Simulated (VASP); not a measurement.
# Hf3Ti (Pm-3m) in VASP: a series of runs, part 2 of 2

VASP 6.6.1. Earlier steps stand in the parts before.

## Step 4: Relaxation of cell and atoms, PBE

File INCAR:

```
SYSTEM = Hf3Ti
PREC = Accurate
ENCUT = 600
EDIFF = 1E-6
ISMEAR = 0
SIGMA = 0.1
LREAL = .False.
LASPH = .True.
NELM = 100
ALGO = Normal
ISIF = 3
LWAVE = .False.
LCHARG = .False.
GGA = PE
IBRION = 2
NSW = 90
EDIFFG = -0.04
```

File KPOINTS:

```
regular mesh
0
Gamma
  4 4 4
  0 0 0
```

File POSCAR:

```
Hf3Ti
1.0
    4.1517584889      0.0000000000      0.0000000000
    0.0000000000      4.1517584889      0.0000000000
    0.0000000000      0.0000000000      4.1517584889
Hf Ti
3 1
Direct
    0.0000000000      0.5000000000      0.5000000000
    0.5000000000      0.0000000000      0.5000000000
    0.5000000000      0.5000000000      0.0000000000
    0.0000000000      0.0000000000      0.0000000000
```

On the command line:

```sh
$ cat potpaw_PBE.64/Hf_pv/POTCAR potpaw_PBE.64/Ti_sv/POTCAR > POTCAR
$ mpirun -np 1 vasp_std > vasp.out
```

It took 2.5 min on 1 thread of AMD EPYC 9R14 (Zen 4), shared host; peak memory 0.19 GiB.

It converged, with:

```
Free energy                           : -37.3630 eV
Relaxed volume                        : 21.27 Å³/atom
Relaxed cell                          : a = 4.398 Å, b = 4.398 Å, c = 4.398 Å, α = 90.00°, β = 90.00°, γ = 90.00°
Space group after relaxing (to 0.1 Å) : Pm-3m (No. 221)
Energy gained by relaxing             : 217.9 meV/atom
Ionic steps                           : 4
Pressure after relaxing               : -0.1 GPa
Band gap on the k mesh                : zero (bands 21 and 22 overlap by 1.51 eV)
```

Step by step:
```tsv
step	energy change (eV)	largest force (eV/Å)	pressure (GPa)	volume (Å³)
1	0.0000	0.0000	23.94	71.56
2	0.0565	0.0000	-14.50	102.97
3	-0.8709	0.0000	-0.50	85.45
4	-0.8715	0.0000	-0.07	85.09
```

Final structure:
```
CELL_PARAMETERS angstrom
4.39837 0.00000 0.00000
0.00000 4.39837 0.00000
0.00000 0.00000 4.39837
ATOMIC_POSITIONS crystal
Hf 0.00000 0.50000 0.50000
Hf 0.50000 0.00000 0.50000
Hf 0.50000 0.50000 0.00000
Ti 0.00000 0.00000 0.00000
```

Levels at points of the mesh, in eV from the Fermi level:
```
           k point  band 16  band 17  band 18  band 19  band 20  band 21  band 22  band 23  band 24  band 25
(0.00, 0.00, 0.00)    -2.88    -2.88    -1.96    -1.96    -1.96     1.17     1.17     1.17     2.59     2.59
(0.50, 0.00, 0.00)    -1.92    -1.43    -0.74    -0.56    -0.46    -0.46    -0.26    -0.26     1.06     1.64
(0.50, 0.50, 0.00)    -2.56    -2.23    -0.53    -0.26    -0.25    -0.25    -0.06     0.01     0.01     0.02
(0.50, 0.50, 0.50)    -3.38    -3.18     0.56     0.56     0.56     0.79     0.79     0.82     0.94     0.94
```

Caveat: the k points lie up to 0.36 Å⁻¹ apart in the final cell, too coarse for converged energies and pressures of a metal; the volume moved by over 15 % at a fixed basis, so the end points are rough; spin-orbit coupling is left out, which moves the levels of the heavy elements.

## Step 5: Single point, PBE

This run uses another cell than the first one, of 21.28 Å³/atom.

File INCAR:

```
SYSTEM = Hf3Ti
ALGO = Fast ; EDIFF = 1E-6
ENCUT = 520 ; GGA = PE
ISIF = 2 ; ISMEAR = 0
LASPH = .TRUE. ; LCHARG = .FALSE.
LREAL = .FALSE. ; LWAVE = .FALSE.
NBANDS = 29 ; NELM = 60
PREC = Accurate ; SIGMA = 0.1
```

File KPOINTS:

```
k-points
0
G
  10 10 10
  0 0 0
```

File POSCAR:

```
Hf3Ti
1.0
    4.3986832695      0.0000000000      0.0000000000
    0.0000000000      4.3986832695      0.0000000000
    0.0000000000      0.0000000000      4.3986832695
Hf Ti
3 1
Direct
    0.0000000000      0.5000000000      0.5000000000
    0.5000000000      0.0000000000      0.5000000000
    0.5000000000      0.5000000000      0.0000000000
    0.0000000000      0.0000000000      0.0000000000
```

On the command line:

```sh
$ cat potpaw_PBE.64/Hf_pv/POTCAR potpaw_PBE.64/Ti_sv/POTCAR > POTCAR
$ mpirun -np 1 vasp_std > vasp.out
```

Wall time 7.3 min (1 thread of AMD EPYC 9R14 (Zen 4), shared host); peak memory 0.25 GiB.

Results (log left out):

* Free energy: -37.2667 eV
* Pressure: -0.4 GPa
* Band gap on the k mesh: zero (bands 21 and 22 overlap by 1.59 eV)

Levels at points of the mesh, in eV from the Fermi level:
| k point | band 19 | band 20 | band 21 | band 22 | band 23 | band 24 |
| --- | --- | --- | --- | --- | --- | --- |
| (0.00, 0.00, 0.00) | -1.99 | -1.99 | 1.13 | 1.13 | 1.13 | 2.54 |
| (0.50, 0.00, 0.00) | -0.61 | -0.50 | -0.50 | -0.30 | -0.30 | 1.01 |
| (0.50, 0.50, 0.00) | -0.30 | -0.29 | -0.29 | -0.10 | -0.03 | -0.02 |
| (0.50, 0.50, 0.50) | 0.52 | 0.52 | 0.75 | 0.75 | 0.79 | 0.91 |

Caveat: spin-orbit coupling is left out, which moves the levels of the heavy elements.

## Step 6: Relaxation of cell and atoms, PBE

This run uses another cell than the first one, of 21.32 Å³/atom.

File INCAR:

```
PREC     = Accurate       # precision mode
ENCUT    = 600            # plane-wave cutoff, eV
EDIFF    = 1E-7           # SCF threshold, eV
ISMEAR   = 0              # smearing method
SIGMA    = 0.1            # smearing width, eV
LREAL    = F              # projectors in reciprocal space
LASPH    = T              # aspherical terms in the spheres
NELM     = 100            # most SCF steps
ALGO     = Fast           # electronic algorithm
ISIF     = 3              # what is computed and relaxed
LWAVE    = F              # write WAVECAR
LCHARG   = F              # write CHGCAR
GGA      = PE             # functional
IBRION   = 2              # ionic algorithm
NSW      = 100            # ionic steps
EDIFFG   = -0.01          # ionic threshold
```

File KPOINTS:

```
regular mesh
0
Gamma
  10 10 10
```

File POSCAR:

```
Hf3Ti
1.0
    4.4015322244      0.0000000000      0.0000000000
    0.0000000000      4.4015322244      0.0000000000
    0.0000000000      0.0000000000      4.4015322244
Hf Ti
3 1
Direct
    0.0000000000      0.5000000000      0.5000000000
    0.5000000000      0.0000000000      0.5000000000
    0.5000000000      0.5000000000      0.0000000000
    0.0000000000      0.0000000000      0.0000000000
```

Potentials or basis: VASP PAW PBE potentials, release 64 (Hf_pv, Ti_sv).

On the command line:

```sh
$ cat potpaw_PBE.64/Hf_pv/POTCAR potpaw_PBE.64/Ti_sv/POTCAR > POTCAR
$ mpirun -np 1 vasp_std > vasp.out
```

Run time: 15 min. Hardware: 1 thread of AMD EPYC 9R14 (Zen 4), shared host; peak memory 0.28 GiB.

Results (log left out):

- Free energy: -37.2676 eV
- Relaxed volume: 21.20 Å³/atom
- Relaxed cell: a = 4.393 Å, b = 4.393 Å, c = 4.393 Å, α = 90.00°, β = 90.00°, γ = 90.00°
- Space group after relaxing (to 0.1 Å): Pm-3m (No. 221)
- Energy gained by relaxing: 0.2 meV/atom
- Ionic steps: 3
- Pressure after relaxing: 0.0 GPa

The path:
| step | energy change (eV) | largest force (eV/Å) | pressure (GPa) | volume (Å³) |
| --- | --- | --- | --- | --- |
| 1 | 0.0000 | 0.0000 | -0.57 | 85.27 |
| 2 | 0.0000 | 0.0000 | 0.58 | 84.34 |
| 3 | -0.0009 | 0.0000 | 0.00 | 84.80 |

Final structure:
```xyz
4
Lattice="4.3933 0.0000 0.0000 0.0000 4.3933 0.0000 0.0000 0.0000 4.3933" Properties=species:S:1:pos:R:3 pbc="T T T"
Hf    0.0000    2.1967    2.1967
Hf    2.1967    0.0000    2.1967
Hf    2.1967    2.1967    0.0000
Ti    0.0000    0.0000    0.0000
```

Levels at points of the mesh, in eV from the Fermi level:
```csv
k point,band 17,band 18,band 19,band 20,band 21,band 22,band 23,band 24,band 25
"(0.00, 0.00, 0.00)",-2.93,-2.01,-2.01,-2.01,1.13,1.13,1.13,2.56,2.56
"(0.50, 0.00, 0.00)",-1.48,-0.78,-0.61,-0.50,-0.50,-0.30,-0.30,1.01,1.61
"(0.50, 0.50, 0.00)",-2.27,-0.57,-0.30,-0.29,-0.29,-0.10,-0.03,-0.03,-0.03
"(0.50, 0.50, 0.50)",-3.24,0.53,0.53,0.53,0.75,0.76,0.81,0.91,0.91
```

Caveat: the bands computed are all filled at some k points, so no gap is given; spin-orbit coupling is left out, which moves the levels of the heavy elements.

## Step 7: The runs side by side

| task | cell | k mesh | cutoff (eV) | gap on the mesh (eV) | pressure (GPa) | relaxed volume (Å³/atom) |
| --- | --- | --- | --- | --- | --- | --- |
| single point | a = 4.152 Å, 4 atoms | 4 × 4 × 4 | 520 | none | 23.8 | - |
| single point | a = 4.402 Å, 4 atoms | 4 × 4 × 4 | 520 | none | -0.3 | - |
| relaxation of cell and atoms | relaxed from a = 4.152 Å, 4 atoms | 4 × 4 × 4 | 600 | none | -0.1 | 21.27 |
| single point | a = 4.399 Å, 4 atoms | 10 × 10 × 10 | 520 | none | -0.4 | - |
| relaxation of cell and atoms | relaxed from a = 4.402 Å, 4 atoms | 10 × 10 × 10 | 600 | - | 0.0 | 21.20 |

Alike in all rows: level PBE; potentials or basis VASP PAW PBE potentials, release 64 (Hf_pv, Ti_sv); no spin polarisation; smearing gaussian 0.1 eV.

Caveats: some runs use coarse meshes; spin-orbit coupling is left out, which moves the levels of the heavy elements; the volume moved by over 15 % at a fixed basis, so the end points are rough (at least some runs); the bands computed are all filled at some k points, so no gap is given (at least some runs).

Absolute energies hang on the potentials; compare differences alone.

A closer look at the VASP input:

There is a warning in the output of one of the VASP runs behind these results (Hf3Ti, PBE, 4×4×4 mesh):

```
Your highest band is occupied at some k-points! Unless you are
performing a calculation for an insulator or semiconductor, without
unoccupied bands, you have included TOO FEW BANDS!! Please increase
the parameter NBANDS in file INCAR to ensure that the highest band
is unoccupied at all k-points. It is always recommended to include
a few unoccupied bands to accelerate the convergence of
molecular-dynamics runs (even for insulators or semiconductors),
since the presence of unoccupied bands improves wavefunction
prediction and helps to suppress 'band-crossings'.
```

With 25 bands the highest one wasn't always empty. A run without an empty band can't tell whether further states should be occupied, and if they should, its results are off.

So the calculation was run again with this line in the INCAR, all else as before:

```
NBANDS = 35
```

The warning no longer appears.

|  | first run | second run |
| --- | --- | --- |
| energy per atom, σ → 0 (eV) | -9.3377 | -9.3377 |
| relaxed volume per atom (Å³) | 21.27 | 21.27 |
| relaxed length of the first cell vector (Å) | 4.398 | 4.398 |

Here the values hardly move, which could only be known by checking.

Both runs used VASP 6.6.1, the later one in a build with local bug fixes. The second took 110 s on one core of an Intel Xeon 6975P-C, on a shared host.
